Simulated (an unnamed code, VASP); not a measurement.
# Cross-check of Ti2CO2 (Ti2CO2 MXene bilayer, AB) between VASP and the unnamed code, part 2 of 2

Aim: how closely do two programs agree when they are given the same cell, functional and k mesh? The cell is taken from a series of runs on this material, whose earlier steps may have relaxed, scaled, displaced or heated it; both programs get it as it stands.

VASP 6.6.1 and the unnamed code.

So far: Set-up; the unnamed code: single point, r2SCAN with D4.

## 3. VASP: single point, r2SCAN with D4

Level of this step: r2SCAN with D4, no spin polarisation; plane waves and PAW (O, Ti_sv, C) (VASP).

The same cell, functional, mesh and smearing now go to VASP, with its own data sets.

Lines of VASP's logs that name or quote its potential files are left out.

Contents of INCAR:

```
SYSTEM = Ti2CO2
PREC = Accurate
ENCUT = 580
EDIFF = 1E-06
NELM = 300
ISMEAR = -1
SIGMA = 0.05
LREAL = .FALSE.
ALGO = Normal
METAGGA = R2SCAN
IVDW = 13
VDW_S6 = 1
VDW_S8 = 0.6018749
VDW_A1 = 0.51559235
VDW_A2 = 5.77342911
LASPH = .TRUE.
NBANDS = 50
LORBIT = 11
LWAVE = .FALSE.
LCHARG = .FALSE.
ISIF = 2
LDIPOL = .TRUE.
IDIPOL = 3
DIPOL = 0.5 0.5 0.5
LVHAR = .TRUE.
GGA_COMPAT = .FALSE.
EFERMI = MIDGAP
NELMDL = -8
LMIXTAU = .TRUE.
KPAR = 2
AMIX = 0.1
BMIX = 1E-04
```

Contents of POSCAR:

```
Ti2CO2
1.0
    3.0138479305      0.0000000000      0.0000000000
   -1.5069239653      2.6100688710      0.0000000000
    0.0000000000      0.0000000000     29.8744625065
O Ti C
4 4 2
Direct
    0.3333333333      0.6666666666      0.3012606502
    0.6666666666      0.3333333333      0.4484683746
    0.6666666666      0.3333333333      0.5515316254
    0.9999999999      1.0000000000      0.6987393498
    0.6666666666      0.3333333333      0.3312323931
    0.3333333333      0.6666666666      0.4185337998
    0.9999999999      1.0000000000      0.5814662002
    0.6666666666      0.3333333333      0.6687676069
    0.9999999999      1.0000000000      0.3748887060
    0.3333333333      0.6666666666      0.6251112940
```

Contents of KPOINTS:

```
Automatic mesh
0
Gamma
18 18 1
0 0 0
```

The projector-augmented-wave data sets are O, Ti_sv and C (PBE family, release 64).

On the command line:

```bash
> mpirun -np 2 vasp_std
```

Numbers of over 12 decimals in the logs are rounded to 6 here.

What it wrote:

```text
[banner, memory and clock lines left out]
running    2 mpi-ranks, on    1 nodes
 distrk:  each k-point on    1 cores,    2 groups
 distr:  one band on    1 cores,    1 groups

 POSCAR found type information on POSCAR O TiC
 POSCAR found :  3 types and      10 ions
|                                                                             |
|               ----> ADVICE to this user running VASP <----                  |
|                                                                             |
|     You enforced a specific xc type in the INCAR file but a different       |
|     [... a line on the potential file left out ...]
|     I HOPE YOU KNOW WHAT YOU ARE DOING!                                     |
|                                                                             |

 LDA part: xc-table for (None), standard interpolation
 POSCAR, INCAR and KPOINTS ok, starting setup
 FFT: planning ... GRIDC
 FFT: planning ... GRID_SOFT
 FFT: planning ... GRID
 WAVECAR not read
 entering main loop
       N       E                     dE             d eps       ncg     rms          rms(c)
DAV:   1     0.120526495973E+04    0.12053E+04   -0.43701E+04  3988   0.179E+03
DAV:   2     0.570920441375E+02   -0.11482E+04   -0.11060E+04  4134   0.548E+02
DAV:   3    -0.145521564581E+03   -0.20261E+03   -0.19770E+03  5400   0.215E+02
DAV:   4    -0.167120954418E+03   -0.21599E+02   -0.21560E+02  6136   0.635E+01
DAV:   5    -0.168528364793E+03   -0.14074E+01   -0.14070E+01  5648   0.159E+01
DAV:   6    -0.168573325191E+03   -0.44960E-01   -0.44958E-01  5688   0.284E+00
DAV:   7    -0.168574613579E+03   -0.12884E-02   -0.12884E-02  5640   0.493E-01
DAV:   8    -0.168574651006E+03   -0.37427E-04   -0.37426E-04  5808   0.844E-02    0.416E+01
DAV:   9    -0.135689586371E+03    0.32885E+02   -0.12674E+01  4880   0.312E+01    0.328E+01
DAV:  10    -0.117880754098E+03    0.17809E+02   -0.11686E+02  4708   0.824E+01    0.138E+01
DAV:  11    -0.125532082431E+03   -0.76513E+01   -0.94194E+01  4648   0.691E+01    0.214E+01
DAV:  12    -0.123716352649E+03    0.18157E+01   -0.36702E+00  4608   0.149E+01    0.151E+01
DAV:  13    -0.118587230535E+03    0.51291E+01   -0.10788E+01  4784   0.225E+01    0.349E+00
DAV:  14    -0.118363791485E+03    0.22344E+00   -0.88962E-01  5286   0.502E+00    0.277E+00
[...]
DAV:  23    -0.118172894524E+03    0.45405E-02   -0.12665E-02  4880   0.813E-01    0.194E-01
DAV:  24    -0.118172461977E+03    0.43255E-03   -0.83575E-04  5456   0.171E-01    0.125E-01
DAV:  25    -0.118172268585E+03    0.19339E-03   -0.25626E-04  5914   0.759E-02    0.906E-02
DAV:  26    -0.118172108594E+03    0.15999E-03   -0.29580E-04  5220   0.942E-02    0.324E-02
DAV:  27    -0.118172122355E+03   -0.13762E-04   -0.36421E-05  5148   0.407E-02    0.194E-02
DAV:  28    -0.118172118472E+03    0.38836E-05   -0.38499E-06  3726   0.133E-02    0.147E-02
DAV:  29    -0.118172112466E+03    0.60054E-05   -0.51057E-06  4036   0.161E-02    0.133E-02
DAV:  30    -0.118172112635E+03   -0.16902E-06   -0.56097E-06  4138   0.192E-02
   1 F= -.11887416E+03 E0= -.11887408E+03  d E =-.156327E-03
```

Parts of OUTCAR (step 3):

```text
ion  position               nearest neighbor table
   1  0.333  0.667  0.301-   5 1.96   5 1.96   5 1.96
   2  0.667  0.333  0.448-   6 1.96   6 1.96   6 1.96
   3  0.667  0.333  0.552-   7 1.96   7 1.96   7 1.96
   4  1.000  0.000  0.699-   8 1.96   8 1.96   8 1.96
   5  0.667  0.333  0.331-   1 1.96   1 1.96   1 1.96   9 2.17   9 2.17   9 2.17
   6  0.333  0.667  0.419-   2 1.96   2 1.96   2 1.96   9 2.17   9 2.17   9 2.17
   7  1.000  0.000  0.581-   3 1.96   3 1.96   3 1.96  10 2.17  10 2.17  10 2.17
   8  0.667  0.333  0.669-   4 1.96   4 1.96   4 1.96  10 2.17  10 2.17  10 2.17
   9  1.000  0.000  0.375-   6 2.17   6 2.17   6 2.17   5 2.17   5 2.17   5 2.17
  10  0.333  0.667  0.625-   7 2.17   7 2.17   7 2.17   8 2.17   8 2.17   8 2.17

  LATTYP: Found a hexagonal cell.
 ALAT       =     3.0138479305
 C/A-ratio  =     9.9123987658

 Subroutine GETGRP returns: Found 12 space group operations
 (whereof  6 operations were pure point group operations)

The static configuration has the point symmetry C_3v.
 The point group associated with its full space group is D_3d.

 Found     37 irreducible k-points:

   k-points           NKPTS =     37   k-points in BZ     NKDIM =     37   number of bands    NBANDS=     50

   dimension x,y,z NGX =    24 NGY =   24 NGZ =  240
   dimension x,y,z NGXF=    48 NGYF=   48 NGZF=  480

   ENCUT  =  580.0 eV  42.63 Ry    6.53 a.u.   5.92  5.92 58.66*2*pi/ulx,y,z

   NELECT =      80.0000    total number of electrons

 k-points in reciprocal lattice and weights: Automatic mesh
   0.00000000  0.00000000  0.00000000       0.003
   0.05555556 -0.00000000  0.00000000       0.019
   0.11111111 -0.00000000  0.00000000       0.019
   0.16666667 -0.00000000  0.00000000       0.019
   0.22222222 -0.00000000  0.00000000       0.019
   0.27777778  0.00000000  0.00000000       0.019
   0.33333333 -0.00000000  0.00000000       0.019
   0.38888889 -0.00000000  0.00000000       0.019
   0.44444444 -0.00000000  0.00000000       0.019
[...]
0.33333333  0.27777778  0.00000000       0.037
   0.33333333  0.33333333  0.00000000       0.006

 dipolmoment           0.000000      0.000000      0.000000 electrons x Angstroem

 average (electrostatic) potential at core
       1 -79.4407       2 -79.4532       3 -79.4532       4 -79.4407       5 -86.2381
       6 -86.2365       7 -86.2365       8 -86.2381       9 -55.4585      10 -55.4585

 E-fermi :   0.2562

 k-point     1 :       0.0000    0.0000    0.0000
  band No.  band energies     occupation
    ...
     36      -1.0506      2.00000
     37       0.0143      1.98426
     38       0.0143      1.98426
     39       0.0236      1.98109
     40       0.0236      1.98109
     41       0.8917      0.00001
     42       0.8917      0.00001
     43       0.8925      0.00001
     44       0.8925      0.00001
     45       1.7398      0.00000
    ...

 k-point     2 :       0.0556   -0.0000    0.0000
  band No.  band energies     occupation
    ...
     36      -1.0015      2.00000
     37      -0.3795      1.99999
     38      -0.3705      1.99999
     39      -0.2326      1.99989
     40      -0.2248      1.99987
     41       1.0590      0.00000
     42       1.0605      0.00000
     43       1.1471      0.00000
     44       1.1503      0.00000
     45       1.5891      0.00000
    ...

 k-point     3 :       0.1111   -0.0000    0.0000
  band No.  band energies     occupation
    ...
     36      -1.1328      2.00000
     37      -1.0675      2.00000
     38      -0.9163      2.00000
     39      -0.6463      2.00000
     40      -0.6397      2.00000
     41       1.0554      0.00000
     42       1.0702      0.00000
     43       1.5152      0.00000
     44       1.5195      0.00000
     45       1.6853      0.00000
    ...

  DFT-D4 for vdW energy calculation

  Edisp (eV):   -0.70205

  Total       0.69482     0.69482     0.25900    -0.00000    -0.00000     0.00000
  in kB       4.73707     4.73707     1.76575    -0.00000    -0.00000     0.00000
  external pressure =        3.75 kB  Pullay stress =        0.00 kB

  energy-cutoff  :      580.00
  volume of cell :      235.00
      direct lattice vectors                 reciprocal lattice vectors
     3.013847930  0.000000000  0.000000000     0.331801744  0.191565826  0.000000000
    -1.506923965  2.610068871  0.000000000     0.000000000  0.383131653  0.000000000
     0.000000000  0.000000000 29.874462506     0.000000000  0.000000000  0.033473406

 POSITION                                       TOTAL-FORCE (eV/Angst)
 -----------------------------------------------------------------------------------
     -0.00000      1.74005      9.00000         0.000000     -0.000000     -0.081303
      1.50692      0.87002     13.39775         0.000000     -0.000000      0.080132
      1.50692      0.87002     16.47671        -0.000000      0.000000     -0.080132
      3.01385      0.00000     20.87446         0.000000      0.000000      0.081303
      1.50692      0.87002      9.89539         0.000000     -0.000000      0.049747
     -0.00000      1.74005     12.50347         0.000000      0.000000     -0.052230
      3.01385      0.00000     17.37099        -0.000000      0.000000      0.052230
      1.50692      0.87002     19.97907        -0.000000      0.000000     -0.049747
      3.01385      0.00000     11.19960        -0.000000     -0.000000      0.000955
     -0.00000      1.74005     18.67486        -0.000000      0.000000     -0.000955
 -----------------------------------------------------------------------------------
    total drift:                                0.000002      0.000001      0.000000

  FREE ENERGIE OF THE ION-ELECTRON SYSTEM (eV)
  ---------------------------------------------------
  free  energy   TOTEN  =      -118.8741579541 eV

  energy  without entropy=     -118.8740016268  energy(sigma->0) =     -118.87407979

 vacuum level on the upper side and lower side of the slab         5.983         5.983

 total charge
# of ion       s       p       d       tot
------------------------------------------
    1        1.579   3.495   0.000   5.074
    2        1.580   3.494   0.000   5.073
    3        1.580   3.494   0.000   5.073
    4        1.579   3.495   0.000   5.074
    5        2.206   6.278   1.801  10.285
    6        2.206   6.278   1.802  10.287
    7        2.206   6.278   1.802  10.287
    8        2.206   6.278   1.801  10.285
    9        0.899   1.556   0.000   2.455
   10        0.899   1.556   0.000   2.455
--------------------------------------------------
tot         16.939  42.202   7.206  66.347

[... 3 further parts left out ...]
```

## 4. Differences

Known differences besides the potentials themselves: VASP keeps PBE cores, the unnamed code makes them for the functional; the cutoff is 500 eV in the unnamed code and 580 eV in VASP; in our runs with r2SCAN, forces from VASP's data set Ti_sv part from the unnamed code's all-electron ones, so neither program is the reference here. Total energies have different zeros and are not compared.

Both answers:

| quantity | unnamed code | VASP | difference |
| --- | --- | --- | --- |
| gap on the k mesh (eV) | 0.517 | 0.544 | -0.027 |

A gap on the mesh is an upper bound, since the band edges may lie between its points. With vacuum in the cell, a pressure given here is an average over mostly empty space and none of the material.

## 5. Summary of results

```yaml
difference_in_gap_on_the_k_mesh_single_point_r2scan_with_d4: -0.027 eV
```

**Reading.** The difference in gap on the k mesh is -0.027 eV (single point, r2SCAN with D4), within the 0.08 eV picked in this series as the mark of a large difference. VASP runs on this material, other cells of it included, that failed, at least at their first try: single point, r2SCAN (not converged). How closely two codes agree says nothing of how well the functional describes the real material.

[Lines on the potential files, build, host, timing and source positions are cut from VASP's logs without a mark.]

[Logs are printed without paths, hosts, clocks, repeated set-up lines and the standing remarks that a program may print on its own settings, such as how far it seeks lower states.]

[Hosts, paths, dates, database ids (printed as entryN), source tags and the programs' standing remarks are cut or masked in the printed files.]
